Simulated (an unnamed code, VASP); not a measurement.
# Cross-check of ZnSe between VASP and the unnamed code, part 3 of 3

Aim: how closely do two programs agree when they are given the same cell, functional and k mesh? The cell is a member of a volume series, scaled by 1.015 from a relaxed one, so a pressure remains.

VASP 6.6.1 and the unnamed code.

So far: Starting point; the unnamed code: zone-centre phonons, LDA, volume scaled by 1.015; VASP: zone-centre phonons, LDA, volume scaled by 1.015.

## (3) VASP: zone-centre phonons, LDA, volume scaled by 1.015 (continued)

Level of this step: LDA; plane waves and PAW (Zn, Se) (VASP).

Numbers of over 12 decimals in the logs are rounded to 6 here.

OUTCAR, selected parts (step 3):

```text
ion  position               nearest neighbor table
   1  0.000  0.000  0.000-   2 2.43   2 2.43   2 2.43   2 2.43
   2  0.250  0.250  0.250-   1 2.43   1 2.43   1 2.43   1 2.43

  LATTYP: Found a face centered cubic cell.
 ALAT       =     5.6023428018

 Subroutine GETGRP returns: Found 24 space group operations
 (whereof 24 operations were pure point group operations)

The static configuration has the point symmetry T_d .

 Found     47 irreducible k-points:

   k-points           NKPTS =     47   k-points in BZ     NKDIM =     47   number of bands    NBANDS=     15

   dimension x,y,z NGX =    28 NGY =   28 NGZ =   28
   dimension x,y,z NGXF=    56 NGYF=   56 NGZF=   56

   ENCUT  =  450.0 eV  33.07 Ry    5.75 a.u.   6.85  6.85  6.85*2*pi/ulx,y,z

   NELECT =      18.0000    total number of electrons

 k-points in reciprocal lattice and weights: Automatic mesh
   0.00000000  0.00000000  0.00000000       0.001
   0.10000000  0.00000000  0.00000000       0.008
   0.20000000  0.00000000  0.00000000       0.008
   0.30000000  0.00000000  0.00000000       0.008
   0.40000000  0.00000000  0.00000000       0.008
   0.50000000  0.00000000  0.00000000       0.004
   0.10000000  0.10000000  0.00000000       0.006
   0.20000000  0.10000000  0.00000000       0.024
   0.30000000  0.10000000  0.00000000       0.024
[...]
-0.30000000  0.40000000  0.20000000       0.024
  -0.30000000  0.50000000  0.20000000       0.012

 average (electrostatic) potential at core
       1 -37.9786       2 -61.9412

  Total       -0.2813985     -0.2813985     -0.2813985      0.0000000      0.0000000      0.0000000
  in kB      -10.2561235    -10.2561235    -10.2561235      0.0000000      0.0000000      0.0000000
  external PRESSURE =     -10.2561235 kB  Pullay stress =       0.0000000 kB

  energy-cutoff  :      450.00
  volume of cell :       43.96
      direct lattice vectors                 reciprocal lattice vectors
     0.000000000  2.801171401  2.801171401    -0.178496753  0.178496753  0.178496753
     2.801171401  0.000000000  2.801171401     0.178496753 -0.178496753  0.178496753
     2.801171401  2.801171401  0.000000000     0.178496753  0.178496753 -0.178496753

 POSITION                                       TOTAL-FORCE (eV/Angst)
 -----------------------------------------------------------------------------------
      0.00000      0.00000      0.00000         0.000000      0.000000      0.000000
      1.40059      1.40059      1.40059        -0.000000     -0.000000     -0.000000
 -----------------------------------------------------------------------------------
    total drift:                                0.000001      0.000001      0.000000

 MACROSCOPIC STATIC DIELECTRIC TENSOR (including local field effects in DFT)
 ------------------------------------------------------
           7.767352     0.000000     0.000000
           0.000000     7.767352     0.000000
           0.000000    -0.000000     7.767352
 ------------------------------------------------------

 PIEZOELECTRIC TENSOR (including local field effects)  for field in x, y, z        (C/m^2)
          XX          YY          ZZ          XY          YZ          ZX
  --------------------------------------------------------------------------------
  x     0.00000     0.00000    -0.00000     0.00000    -0.69699     0.00000
  y     0.00000     0.00000     0.00000     0.00000     0.00000    -0.69699
  z     0.00000    -0.00000     0.00000    -0.69699     0.00000     0.00000

 BORN EFFECTIVE CHARGES (including local field effects) (in |e|, cummulative output)
 ---------------------------------------------------------------------------------
 ion    1
    1     2.00783     0.00000     0.00000
    2     0.00000     2.00783     0.00000
    3    -0.00000    -0.00000     2.00783
 ion    2
    1    -2.00783     0.00000     0.00000
    2     0.00000    -2.00783     0.00000
    3     0.00000     0.00000    -2.00783

 Eigenvectors and eigenvalues of the dynamical matrix
 ----------------------------------------------------

   1 f  =    6.397789 THz    40.198496 2PiTHz  213.407283 cm-1    26.459119 meV
             X         Y         Z           dx          dy          dz
      0.000000  0.000000  0.000000     0.740429   -0.000000    0.000000
      1.400586  1.400586  1.400586    -0.672135    0.000000    0.000000

   2 f  =    6.397789 THz    40.198496 2PiTHz  213.407283 cm-1    26.459119 meV
             X         Y         Z           dx          dy          dz
      0.000000  0.000000  0.000000    -0.000000    0.740429   -0.000000
      1.400586  1.400586  1.400586     0.000000   -0.672135    0.000000

   3 f  =    6.397789 THz    40.198496 2PiTHz  213.407283 cm-1    26.459119 meV
             X         Y         Z           dx          dy          dz
      0.000000  0.000000  0.000000     0.000000    0.000000    0.740429
      1.400586  1.400586  1.400586     0.000000    0.000000   -0.672135

   4 f/i=    0.007910 THz     0.049700 2PiTHz    0.263849 cm-1     0.032713 meV
             X         Y         Z           dx          dy          dz
      0.000000  0.000000  0.000000    -0.003567    0.660022    0.126982
      1.400586  1.400586  1.400586    -0.003930    0.727084    0.139884

   5 f/i=    0.007910 THz     0.049700 2PiTHz    0.263849 cm-1     0.032713 meV
             X         Y         Z           dx          dy          dz
      0.000000  0.000000  0.000000    -0.671740    0.000797   -0.023016
      1.400586  1.400586  1.400586    -0.739994    0.000878   -0.025354

   6 f/i=    0.007910 THz     0.049700 2PiTHz    0.263849 cm-1     0.032713 meV
             X         Y         Z           dx          dy          dz
      0.000000  0.000000  0.000000     0.022752    0.127029   -0.659630
      1.400586  1.400586  1.400586     0.025063    0.139936   -0.726653

 MACROSCOPIC STATIC DIELECTRIC TENSOR IONIC CONTRIBUTION
 ------------------------------------------------------
           2.770828     0.000000    -0.000000
           0.000000     2.770828    -0.000000
          -0.000000    -0.000000     2.770828
 ------------------------------------------------------

 ELASTIC MODULI CONTR FROM IONIC RELAXATION (kBar)
 Direction    XX          YY          ZZ          XY          YZ          ZX
 --------------------------------------------------------------------------------
 XX          -0.0000      0.0000      0.0000      0.0000      0.0000      0.0000
 YY           0.0000     -0.0000      0.0000      0.0000      0.0000      0.0000
 ZZ           0.0000      0.0000     -0.0000      0.0000      0.0000      0.0000
 XY           0.0000      0.0000      0.0000   -190.5139      0.0000      0.0000
 YZ           0.0000      0.0000      0.0000      0.0000   -190.5139      0.0000
 ZX           0.0000      0.0000      0.0000      0.0000      0.0000   -190.5139
 --------------------------------------------------------------------------------

 PIEZOELECTRIC TENSOR IONIC CONTR  for field in x, y, z        (C/m^2)
          XX          YY          ZZ          XY          YZ          ZX
  --------------------------------------------------------------------------------
  x    -0.00000     0.00000     0.00000     0.00000     0.68366     0.00000
  y     0.00000    -0.00000     0.00000     0.00000     0.00000     0.68366
  z     0.00000     0.00000    -0.00000     0.68366    -0.00000    -0.00000
```

The dielectric response converges more slowly with the mesh than energies do, so tensor and charges may still move on a finer one.

## (4) Comparison

Known differences besides the potentials themselves: the two LDA forms differ slightly; the data sets hold 28 valence electrons in the unnamed code (default PAW (the set named soft_2) files) and 18 in VASP; the cutoff is 420 eV in the unnamed code and 450 eV in VASP; VASP's log shows a relativistic correction to its local exchange, the unnamed code's none. Total energies have different zeros and are not compared.

Compared:

| quantity | unnamed code | VASP | difference |
| --- | --- | --- | --- |
| ε∞ xx | 7.58 | 7.77 | -2.44 % |
| ε∞ yy | 7.58 | 7.77 | -2.44 % |
| ε∞ zz | 7.58 | 7.77 | -2.44 % |
| Born charge of Zn1 (mean of the diagonal) (e) | 2.00 | 2.01 | -0.01 |
| Born charge of Se2 (mean of the diagonal) (e) | -2.00 | -2.01 | +0.01 |
| optical mode 1 to 3 (cm⁻¹) | 211.0 | 213.4 | -1.12 % |

Modes are paired by rising frequency and degeneracy, not by their patterns, so a pair may still set unlike modes beside each other.

## (5) Other set-ups

Further runs change the set-up of one program: the unnamed code's method, potentials or start, or VASP's data sets, cutoff or form of LDA. The table gives the unnamed code less VASP for each quantity, since a change that brings one quantity closer may part another.

| run | optical mode 1 to 3 (%) |
| --- | --- |
| as above | -1.1 |
| unnamed code's all-electron LAPW method | -1.1 |

The further unnamed-code run took 32 s on 4 threads of Intel Xeon 6975P-C (Granite Rapids), shared host.

## (6) Summary of results

```json
{
  "r.m.s. difference of the optical zone-centre modes, each program's sorted by frequency (zone-centre phonons, LDA, volume scaled by 1.015)": "2.4 cm⁻¹",
  "difference in ε∞ xx (zone-centre phonons, LDA, volume scaled by 1.015)": "-2.4 %"
}
```

What this shows: The r.m.s. difference of the optical zone-centre modes, each program's sorted by frequency is 2.4 cm⁻¹ (zone-centre phonons, LDA, volume scaled by 1.015). Among the rows given in per cent, the largest difference of the zone-centre phonons, LDA, volume scaled by 1.015 pair is in ε∞ xx, -2.4 %; the dielectric tensor converges slowly with the mesh, which the unnamed code refines and VASP takes as typed. For zone-centre phonons, LDA, volume scaled by 1.015, no further run moves any of the tabulated differences by more than a quarter of its size. Such differences can come from data sets, numerical settings and the points named under the comparisons, not from the functional's error against experiment.

## A fault in the set-up: too coarse a k mesh for the dielectric tensor

The dielectric tensor of VASP's phonon run of ZnSe at LDA with 21.98 Å³ of cell an atom comes from a 10×10×10 mesh. It converges far more slowly with the k mesh than the energy does, because the transitions with the least energy weigh most and often lie in a small part of the zone. VASP doesn't warn of that, so only denser meshes can show it.

The rerun has a denser mesh (without the modes, to save time). Changes to INCAR:

```diff
-KPAR = 4
+KPAR = 16
-IBRION = 8
-NSW = 1
```

KPOINTS:

```
Automatic mesh
0
Gamma
20 20 20
0 0 0
```

KPAR shares the k points among the ranks. The runs side by side:

| run | k mesh | ε∞ xx | Born charge xx of the first Zn (e) | Born charge xx of the first Se (e) |
| --- | --- | --- | --- | --- |
| first run | 10×10×10 | 7.767 | 2.008 | -2.008 |
| the same again | 10×10×10 | 7.767 | 2.008 | -2.008 |
| test | 15×15×15 | 7.516 | 1.996 | -1.996 |
| rerun | 20×20×20 | 7.483 | 1.995 | -1.995 |

The last two rows agree within 0.033 in ε∞ and 0.001 e, so these results are converged in this setting to about that. The first run was on 4 MPI ranks of AMD EPYC 7R43 (Zen 3), shared host. The new runs used another build of VASP 6.6.1, on 16 MPI ranks of AMD EPYC (Zen 3) in a virtual machine, shared host.

ε∞ xx goes from 7.767 to 7.483 (-3.7 %). These values supersede the first ones. Other numbers and conclusions above still rest on the first settings, and may be off too.

Beside the unnamed code, whose run is unchanged and keeps its own mesh (differences are the unnamed code less VASP):

| quantity | unnamed code | VASP, first | VASP, rerun | difference, first | difference, rerun |
| --- | --- | --- | --- | --- | --- |
| ε∞ xx, the unnamed code on PAW | 7.578 | 7.767 | 7.483 | -0.189 | +0.095 |
| mean Born charge of the first Zn (e), the unnamed code on PAW | 2.003 | 2.008 | 1.995 | -0.005 | +0.007 |
| mean Born charge of the first Se (e), the unnamed code on PAW | -2.003 | -2.008 | -1.995 | +0.005 | -0.007 |

The rerun lies closer to the unnamed code in some rows, and farther from it in others.

[Lines on the potential files, build, host, timing and source positions are cut from VASP's logs without a mark.]

[Logs are printed without paths, hosts, clocks, repeated set-up lines and the standing remarks that a program may print on its own settings, such as how far it seeks lower states.]

[Hosts, paths, dates, database ids (printed as entryN), source tags and the programs' standing remarks are cut or masked in the printed files.]
